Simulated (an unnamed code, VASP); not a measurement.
# Cross-check of WS2 between VASP and the unnamed code, part 2 of 2

One calculation is typed for both programs; each brings its own data sets. How far apart do they land? The cell is taken from a series of runs on this material, whose earlier steps may have relaxed, scaled, displaced or heated it; both programs get it as it stands.

VASP 6.6.1 and the unnamed code.

So far: The structure; the unnamed code: G0W0 gap, PBEsol.

## 3. VASP: G0W0 gap, PBEsol

Level of this step: G0W0 on PBEsol, no spin polarisation; plane waves and PAW (W_sv_GW, S_GW) (VASP).

The same cell, functional and mesh now go to VASP, with its own data sets.

Lines of VASP's logs that name or quote its potential files are left out.

The run reads the wave functions of an earlier VASP run, which isn't shown here.

INCAR

```
SYSTEM = WS2
PREC = Accurate
ENCUT = 340
ISMEAR = 0
SIGMA = 0.01
LREAL = .FALSE.
GGA = PS
NBANDS = 448
LASPH = .TRUE.
ALGO = EVGW0
NELMGW = 1
ENCUTGW = 150
NOMEGA = 64
PRECFOCK = Fast
NBANDSGW = 48
LWAVE = .FALSE.
LCHARG = .FALSE.
```

POSCAR

```
WS2
1.0
    3.1149875803      0.0000000000      0.0000000000
   -1.5574937902      2.6976583770      0.0000000000
    0.0000000000      0.0000000000     11.7767699793
W S
2 4
Direct
    0.3333333333      0.6666666667      0.2500000000
    0.6666666667      0.3333333333      0.7500000000
    0.6666666667      0.3333333333      0.3835053407
    0.6666666667      0.3333333333      0.1164946593
    0.3333333333      0.6666666667      0.8835053407
    0.3333333333      0.6666666667      0.6164946593
```

KPOINTS

```
Automatic mesh
0
Gamma
9 9 2
0 0 0
```

Potentials, in the order of the species: W_sv_GW and S_GW (PBE family, release 64).

Run with:

```console
$ mpirun -np 16 vasp_std
```

Numbers of over 12 decimals in the logs are rounded to 6 here.

Output:

```text
[banner, memory and clock lines left out]
running   16 mpi-ranks, on    1 nodes
 distrk:  each k-point on   16 cores,    1 groups
 distr:  one band on    1 cores,   16 groups

 POSCAR found type information on POSCAR W S
 POSCAR found :  2 types and       6 ions
|                                                                             |
|           W    W    AA    RRRRR   N    N  II  N    N   GGGG   !!!           |
|           W    W   A  A   R    R  NN   N  II  NN   N  G    G  !!!           |
|           W    W  A    A  R    R  N N  N  II  N N  N  G       !!!           |
|           W WW W  AAAAAA  RRRRR   N  N N  II  N  N N  G  GGG   !            |
|           WW  WW  A    A  R   R   N   NN  II  N   NN  G    G                |
|           W    W  A    A  R    R  N    N  II  N    N   GGGG   !!!           |
|                                                                             |
|     For optimal performance we recommend to set                             |
|       NCORE = 2 up to number-of-cores-per-socket                            |
|     NCORE specifies how many cores store one orbital (NPAR=cpu/NCORE).      |
|     This setting can greatly improve the performance of VASP for DFT.       |
|     The default, NCORE=1 might be grossly inefficient on modern             |
|     multi-core architectures or massively parallel machines. Do your [...]  |
|     Unfortunately you need to use the default for GW and RPA                |
|     calculations (for HF NCORE is supported but not extensively tested      |
|     yet).                                                                   |
|                                                                             |

|                                                                             |
|               ----> ADVICE to this user running VASP <----                  |
|                                                                             |
|     You enforced a specific xc type in the INCAR file but a different       |
|     [... a line on the potential file left out ...]
|     I HOPE YOU KNOW WHAT YOU ARE DOING!                                     |
|                                                                             |

|                                                                             |
|           W    W    AA    RRRRR   N    N  II  N    N   GGGG   !!!           |
|           W    W   A  A   R    R  NN   N  II  NN   N  G    G  !!!           |
|           W    W  A    A  R    R  N N  N  II  N N  N  G       !!!           |
|           W WW W  AAAAAA  RRRRR   N  N N  II  N  N N  G  GGG   !            |
|           WW  WW  A    A  R   R   N   NN  II  N   NN  G    G                |
|           W    W  A    A  R    R  N    N  II  N    N   GGGG   !!!           |
|                                                                             |
|     The default for ENCUTGWSOFT is different in this version of VASP.       |
|     please manually set ENCUTGWSOFT =150 in the INCAR file.                 |
|                                                                             |

 LDA part: xc-table for (Slater+PW92), standard interpolation
 found WAVECAR, reading the header
 POSCAR, INCAR and KPOINTS ok, starting setup
 FFT: planning ... GRIDC
 FFT: planning ... GRID_SOFT
 FFT: planning ... GRID
 reading WAVECAR
 the WAVECAR file was read successfully
 initial charge from wavefunction

 The Fermi energy was updated, please check that it is located mid-gap
 values below the HOMO (VB) or above the LUMO (CB) will cause erroneous energies
 E-fermi :   9.2654

 calculate exact exchange contribution
 the WAVEDER file was read successfully
|                                                                             |
|           W    W    AA    RRRRR   N    N  II  N    N   GGGG   !!!           |
|           W    W   A  A   R    R  NN   N  II  NN   N  G    G  !!!           |
|           W    W  A    A  R    R  N N  N  II  N N  N  G       !!!           |
|           W WW W  AAAAAA  RRRRR   N  N N  II  N  N N  G  GGG   !            |
|           WW  WW  A    A  R   R   N   NN  II  N   NN  G    G                |
|           W    W  A    A  R    R  N    N  II  N    N   GGGG   !!!           |
|                                                                             |
|     Automatic setting of frequency mesh for GW failed. Frequency mesh       |
|     properly not suitable for determining QP energies. Consider             |
|     increasing number of kpoints.                                           |
|                                                                             |

energies w=
    0.000    0.000    0.818    0.000    1.635    0.000    2.448    0.000
    3.255    0.000    4.056    0.000    4.849    0.000    5.633    0.000
    6.408    0.000    7.172    0.000    7.926    0.000    8.669    0.000
    9.402    0.000   10.126    0.000   10.840    0.000   11.546    0.000
   12.245    0.000   12.937    0.000   13.624    0.000   14.307    0.000
   14.987    0.000   15.665    0.000   16.344    0.000   17.024    0.000
   17.707    0.000   18.395    0.000   19.089    0.000   19.792    0.000
   20.506    0.000   21.233    0.000   21.975    0.000   22.735    0.000
   23.515    0.000   24.320    0.000   25.151    0.000   26.015    0.000
   26.913    0.000   27.853    0.000   28.838    0.000   29.877    0.000
   30.975    0.000   32.142    0.000   33.387    0.000   34.723    0.000
   36.163    0.000   37.723    0.000   39.424    0.000   41.289    0.000
   43.349    0.000   45.638    0.000   48.203    0.000   51.102    0.000
   54.409    0.000   58.220    0.000   62.665    0.000   67.920    0.000
   74.232    0.000   81.953    0.000   91.615    0.000  104.045    0.000
  120.617    0.000  143.781    0.000  178.389    0.000  235.574    0.000
 responsefunction array rank=     432
 LDA part: xc-table for (Slater+PW92), standard interpolation

 allocating   4 responsefunctions rank=   432
 shmem allocating  64 responsefunctions rank=   432
 response function shared by NCSHMEM nodes    1
 Doing            4  frequencies on each core in blocks of           64
NQ=   1    0.0000    0.0000    0.0000,
|.........|.........|.........|.........|.........|.........|.........|.........
 performed       4587000 updates of chi_q(r,r)
[... 31 lines left out ...]
 performed      79469000 updates of chi_q(r,r)
 total number of BLAS operations     106511.00 Gflops
NQ=  10    0.2222    0.2222    0.0000,
|.........|.........|.........|.........|.........|.........|.........|.........
 performed      88442000 updates of chi_q(r,r)
 total number of BLAS operations     119114.79 Gflops
NQ=  11    0.3333    0.2222    0.0000,
|.........|.........|.........|.........|.........|.........|.........|.........
 performed      98964000 updates of chi_q(r,r)
 total number of BLAS operations     133893.12 Gflops
NQ=  12    0.3333    0.3333    0.0000,
|.........|.........|.........|.........|.........|.........|.........|.........
 performed     104497000 updates of chi_q(r,r)
 total number of BLAS operations     142039.95 Gflops
NQ=  13    0.0000    0.0000    0.5000,
|.........|.........|.........|.........|.........|.........|.........|.........
 performed     109084000 updates of chi_q(r,r)
 total number of BLAS operations     148148.67 Gflops
NQ=  14    0.1111    0.0000    0.5000,
|.........|.........|.........|.........|.........|.........|.........|.........
 performed     118057000 updates of chi_q(r,r)
 total number of BLAS operations     160216.82 Gflops
NQ=  15    0.2222   -0.0000    0.5000,
|.........|.........|.........|.........|.........|.........|.........|.........
 performed     127030000 updates of chi_q(r,r)
 total number of BLAS operations     172050.64 Gflops
NQ=  16    0.3333    0.0000    0.5000,
|.........|.........|.........|.........|.........|.........|.........|.........
 performed     136003000 updates of chi_q(r,r)
 total number of BLAS operations     184474.59 Gflops
NQ=  17    0.4444   -0.0000    0.5000,
|.........|.........|.........|.........|.........|.........|.........|.........
 performed     144976000 updates of chi_q(r,r)
 total number of BLAS operations     197018.29 Gflops
NQ=  18    0.1111    0.1111    0.5000,
|.........|.........|.........|.........|.........|.........|.........|.........
 performed     153949000 updates of chi_q(r,r)
 total number of BLAS operations     208968.99 Gflops
NQ=  19    0.2222    0.1111    0.5000,
|.........|.........|.........|.........|.........|.........|.........|.........
 performed     164471000 updates of chi_q(r,r)
 total number of BLAS operations     222981.56 Gflops
NQ=  20    0.3333    0.1111    0.5000,
|.........|.........|.........|.........|.........|.........|.........|.........
 performed     174993000 updates of chi_q(r,r)
 total number of BLAS operations     236994.13 Gflops
NQ=  21    0.4444    0.1111    0.5000,
|.........|.........|.........|.........|.........|.........|.........|.........
 performed     183966000 updates of chi_q(r,r)
 total number of BLAS operations     249180.30 Gflops
NQ=  22    0.2222    0.2222    0.5000,
|.........|.........|.........|.........|.........|.........|.........|.........
 performed     192939000 updates of chi_q(r,r)
 total number of BLAS operations     261485.08 Gflops
NQ=  23    0.3333    0.2222    0.5000,
|.........|.........|.........|.........|.........|.........|.........|.........
 performed     203461000 updates of chi_q(r,r)
 total number of BLAS operations     276618.22 Gflops
NQ=  24    0.3333    0.3333    0.5000,
|.........|.........|.........|.........|.........|.........|.........|.........
 performed     208994000 updates of chi_q(r,r)
 total number of BLAS operations     284426.81 Gflops
 resolving degeneracies of screened two electron integrals

 calculate QP shifts <psi_nk| G(iteration)W_0 |psi_nk>: iteration 1
 entering main loop
```

Hardware: 16 MPI ranks of Intel Xeon 6975P-C (Granite Rapids), shared host.

OUTCAR, selected parts (step 3):

```text
ion  position               nearest neighbor table
   1  0.333  0.667  0.250-   3 2.39   4 2.39   3 2.39   4 2.39   3 2.39   4 2.39
   2  0.667  0.333  0.750-   5 2.39   6 2.39   5 2.39   6 2.39   5 2.39   6 2.39
   3  0.667  0.333  0.384-   1 2.39   1 2.39   1 2.39
   4  0.667  0.333  0.116-   1 2.39   1 2.39   1 2.39
   5  0.333  0.667  0.884-   2 2.39   2 2.39   2 2.39
   6  0.333  0.667  0.616-   2 2.39   2 2.39   2 2.39

  LATTYP: Found a hexagonal cell.
 ALAT       =     3.1149875803
 C/A-ratio  =     3.7806795936

 Subroutine GETGRP returns: Found 24 space group operations
 (whereof 12 operations were pure point group operations)

The static configuration has the point symmetry D_3d.
 The point group associated with its full space group is D_6h.

 Found     24 irreducible k-points:

   k-points           NKPTS =     24   k-points in BZ     NKDIM =    162   number of bands    NBANDS=    448

   dimension x,y,z NGX =    20 NGY =   20 NGZ =   72
   dimension x,y,z NGXF=    40 NGYF=   40 NGZF=  144

   ENCUT  =  340.0 eV  24.99 Ry    5.00 a.u.   4.68  4.68 17.71*2*pi/ulx,y,z

   NELECT =      52.0000    total number of electrons

  energy-cutoff  :      340.00
  volume of cell :       98.96
      direct lattice vectors                 reciprocal lattice vectors
     3.114987580  0.000000000  0.000000000     0.321028567  0.185345930  0.000000000
    -1.557493790  2.697658377  0.000000000     0.000000000  0.370691859  0.000000000
     0.000000000  0.000000000 11.776769979     0.000000000  0.000000000  0.084912926

 k-points in reciprocal lattice and weights: Automatic mesh
   0.00000000  0.00000000  0.00000000       0.006
   0.11111111  0.00000000  0.00000000       0.037
   0.22222222 -0.00000000  0.00000000       0.037
   0.33333333  0.00000000  0.00000000       0.037
   0.44444444 -0.00000000  0.00000000       0.037
   0.11111111  0.11111111  0.00000000       0.037
   0.22222222  0.11111111  0.00000000       0.074
   0.33333333  0.11111111  0.00000000       0.074
   0.44444444  0.11111111  0.00000000       0.037
[...]
0.33333333  0.22222222  0.50000000       0.074
   0.33333333  0.33333333  0.50000000       0.012

 E-fermi :   9.2654

 QP shifts <psi_nk| G(iteration)W_0 |psi_nk>: iteration 1
 for sc-GW calculations column KS-energies equals QP-energies in previous step
 and V_xc(KS)=  KS-energies - (<T + V_ion + V_H > + <T+V_H+V_ion>^1  + <V_x>^1)
 k-point   1 :       0.0000    0.0000    0.0000
  band No.  KS-energies  QP-energies   sigma(KS)   V_xc(KS)     V^pw_x(r,r')   Z            occupation Imag(sigma)
    ...
     23       6.5894       6.2889     -15.8090     -15.4174     -17.1835       0.7674       2.0000       0.1895
     24       7.2757       7.0888     -14.6676     -14.4242     -15.6559       0.7675       2.0000       0.1766
     25       7.6090       7.0955     -14.6807     -14.0134     -16.2790       0.7695       2.0000       0.1914
     26       8.8725       8.7208     -15.6008     -15.4031     -15.8647       0.7672       2.0000       0.0924
     27      11.0758      11.3913     -14.4572     -14.8706     -10.5390       0.7633       0.0000      -0.2511
     28      11.0758      11.3913     -14.4572     -14.8706     -10.5390       0.7633       0.0000      -0.2511
     29      11.0927      11.5190     -14.5276     -15.0815     -10.3824       0.7696       0.0000      -0.2469
     30      11.0927      11.5190     -14.5276     -15.0815     -10.3824       0.7696       0.0000      -0.2469
    ...

 k-point   2 :       0.1111    0.0000    0.0000
  band No.  KS-energies  QP-energies   sigma(KS)   V_xc(KS)     V^pw_x(r,r')   Z            occupation Imag(sigma)
    ...
     23       6.5364       6.1398     -15.1600     -14.6432     -16.7774       0.7674       2.0000       0.2059
     24       7.3234       7.1421     -14.8023     -14.5663     -15.7746       0.7681       2.0000       0.1722
     25       7.6617       7.1537     -14.6997     -14.0395     -16.2937       0.7694       2.0000       0.1882
     26       8.3558       8.1804     -15.3289     -15.1005     -15.8343       0.7684       2.0000       0.1162
     27      10.7818      11.1042     -14.3746     -14.7954     -10.3924       0.7661       0.0000      -0.2441
     28      10.8576      11.1794     -14.4319     -14.8526     -10.5620       0.7650       0.0000      -0.2406
     29      10.9439      11.3843     -14.4019     -14.9714     -10.2031       0.7734       0.0000      -0.2434
     30      11.0765      11.4104     -14.5972     -15.0344     -10.6007       0.7636       0.0000      -0.2577
    ...

 k-point   3 :       0.2222   -0.0000    0.0000
  band No.  KS-energies  QP-energies   sigma(KS)   V_xc(KS)     V^pw_x(r,r')   Z            occupation Imag(sigma)
    ...
     23       6.1531       5.6334     -14.2722     -13.5924     -16.3007       0.7644       2.0000       0.2461
     24       7.1160       6.6116     -14.6198     -13.9598     -16.3713       0.7642       2.0000       0.2097
     25       7.1410       6.9438     -14.8944     -14.6371     -15.9685       0.7668       2.0000       0.1815
     26       7.3018       7.0944     -14.9983     -14.7279     -16.0363       0.7668       2.0000       0.1734
     27      10.0456      10.3734     -14.0312     -14.4551     -10.2198       0.7732       0.0000      -0.2123
     28      10.5543      10.9168     -14.6419     -15.1147     -10.7483       0.7667       0.0000      -0.2337
     29      10.9685      11.3407     -14.9418     -15.4297     -10.8478       0.7631       0.0000      -0.2609
     30      11.0568      11.5347     -14.4134     -15.0289     -10.0684       0.7765       0.0000      -0.2522
    ...

 k-point   4 :       0.3333    0.0000    0.0000
  band No.  KS-energies  QP-energies   sigma(KS)   V_xc(KS)     V^pw_x(r,r')   Z            occupation Imag(sigma)
    ...
     23       6.4537       5.9772     -14.7883     -14.1627     -16.7292       0.7618       2.0000       0.2362
     24       6.4734       6.2278     -14.3605     -14.0412     -15.7219       0.7693       2.0000       0.2199
     25       6.6885       6.2828     -15.1455     -14.6157     -16.8633       0.7657       2.0000       0.2121
     26       6.9314       6.7011     -14.8144     -14.5146     -16.0781       0.7679       2.0000       0.1966
     27      10.3290      10.7155     -14.3657     -14.8669     -10.3311       0.7713       0.0000      -0.2352
     28      10.6478      11.1021     -15.3610     -15.9558     -11.1865       0.7637       0.0000      -0.2563
     29      10.9332      11.3868     -15.5491     -16.1445     -11.2716       0.7619       0.0000      -0.2735
     30      11.2786      11.6917     -14.7519     -15.2916     -10.4181       0.7655       0.0000      -0.2860
    ...

[... 4 further parts left out ...]
```

This run has no spin polarisation, so a moment on W, if there is one, isn't seen.

## 4. Differences

Known differences besides the potentials themselves: fixed occupations in the unnamed code, narrow Gaussian smearing in VASP; the cutoff is 420 eV in the unnamed code and 340 eV in VASP; the unnamed code makes its cores anew for this functional, VASP keeps those of its PBE data sets; the unnamed code integrates over frequency by contour deformation, VASP on a grid of NOMEGA points; the unnamed code's G0W0 levels solve the quasiparticle equation, VASP's are linearised. Total energies have different zeros and are not compared.

Compared:

```csv
quantity,unnamed code,VASP,difference
G0W0 gap on the mesh (eV),1.20,1.27,-0.07
Kohn-Sham gap under it (eV),0.79,0.79,0.00
```

VASP's log warns that its frequency grid doesn't suit quasiparticle energies on this mesh.

## 5. Results

```json
{
  "difference in G0W0 gap on the mesh (G0W0 gap, PBEsol)": "-0.071 eV"
}
```

**Reading.** The difference in G0W0 gap on the mesh is -0.071 eV (G0W0 gap, PBEsol). Such differences can come from data sets, numerical settings and the points named under the comparisons, not from the functional's error against experiment.

## Going back to the frequency grid

One thing was left open. The log of VASP's run of step 3 says:

```text
|     Automatic setting of frequency mesh for GW failed. Frequency mesh       |
|     properly not suitable for determining QP energies. Consider             |
|     increasing number of kpoints.                                           |
```

With NOMEGA = 64 and the range left to VASP, the grid reaches 236 eV, and near 10 eV its points lie 0.72 eV apart. Its first step, 0.82 eV, is too large beside a starting gap of 0.79 eV. The warning suggests more k points, but the grid itself can be refined on the same mesh. A coarse grid also brings a wide broadening, because the default CSHIFT goes as OMEGAMAX/NOMEGA, and that shifts the quasiparticle levels.

The rerun takes more frequencies, sets the end of the grid's dense part (OMEGAMAX), and fixes CSHIFT so that grid and broadening can be tested one at a time. After a fresh ground state and empty bands, the GW step runs with these changes:

```diff
-NOMEGA = 64
+NOMEGA = 384
+MAXMEM = 1400
+OMEGAMAX = 30
+CSHIFT = 0.2
```

MAXMEM only caps each rank's memory. Started by `mpirun -np 32 vasp_std`, it gives these band edges in OUTCAR:

```text
 k-point   1 :       0.0000    0.0000    0.0000
  band No.  KS-energies  QP-energies   sigma(KS)   V_xc(KS)     V^pw_x(r,r')   Z            occupation Imag(sigma)
    ...
     26       8.8725       8.7333     -15.5858     -15.4031     -15.8647       0.7622       2.0000       0.0023
    ...
 k-point   7 :       0.2222    0.1111    0.0000
  band No.  KS-energies  QP-energies   sigma(KS)   V_xc(KS)     V^pw_x(r,r')   Z            occupation Imag(sigma)
    ...
     27       9.6583       9.9236     -13.9556     -14.2998     -10.2396       0.7709       0.0000      -0.0429
```

One finer run alone wouldn't show convergence, so it is part of a series:

| run | NOMEGA | OMEGAMAX (eV) | CSHIFT (eV) | spacing near 10 eV (eV) | grid warning | gap (eV) |
| --- | --- | --- | --- | --- | --- | --- |
| first run | 64 | default | default | 0.72 | yes | 1.268 |
| the same again | 64 | default | default | 0.72 | yes | 1.268 |
| test | 192 | 30 | 0.4 | 0.30 | no | 1.199 |
| test | 192 | 30 | 0.2 | 0.30 | no | 1.192 |
| rerun | 384 | 30 | 0.2 | 0.15 | no | 1.190 |

Doubling the grid from 192 to 384 points moves the gap by 2 meV, and the warning is gone. Halving the broadening from 0.4 to 0.2 eV moves it by 8 meV. That leaves about 0.02 eV of doubt from the frequency integration. Differences are taken before rounding. The first run was on 16 MPI ranks of Intel Xeon 6975P-C (Granite Rapids), shared host. The new runs used another build of VASP 6.6.1, on 32 MPI ranks of AMD EPYC (Zen 3) in a virtual machine, shared host.

The quasiparticle gap on this mesh is 1.19 eV, not 1.27 eV: the first grid put it 0.08 eV (7 %) too high. The GW correction to the starting gap is +0.40 eV in place of +0.48 eV. The smallest direct gap goes from 2.46 to 2.38 eV. Anything else that rests on VASP's first quasiparticle levels still carries the first grid's error. Convergence in the bands, the response cutoff and the k mesh is a separate matter, which this test doesn't settle.

Beside the unnamed code, whose run is unchanged:

| quantity (eV) | unnamed code | VASP, first | VASP, rerun | difference, first | difference, rerun |
| --- | --- | --- | --- | --- | --- |
| G0W0 gap | 1.20 | 1.27 | 1.19 | -0.07 | +0.01 |

The two programs' G0W0 gaps were 0.07 eV apart, and now are 0.01 eV apart. Most of the first difference came from VASP's frequency grid.

[Lines on the potential files, build, host, timing and source positions are cut from VASP's logs without a mark.]

[Logs are printed without paths, hosts, clocks, repeated set-up lines and the standing remarks that a program may print on its own settings, such as how far it seeks lower states.]

[Hosts, paths, dates, database ids (printed as entryN), source tags and the programs' standing remarks are cut or masked in the printed files.]
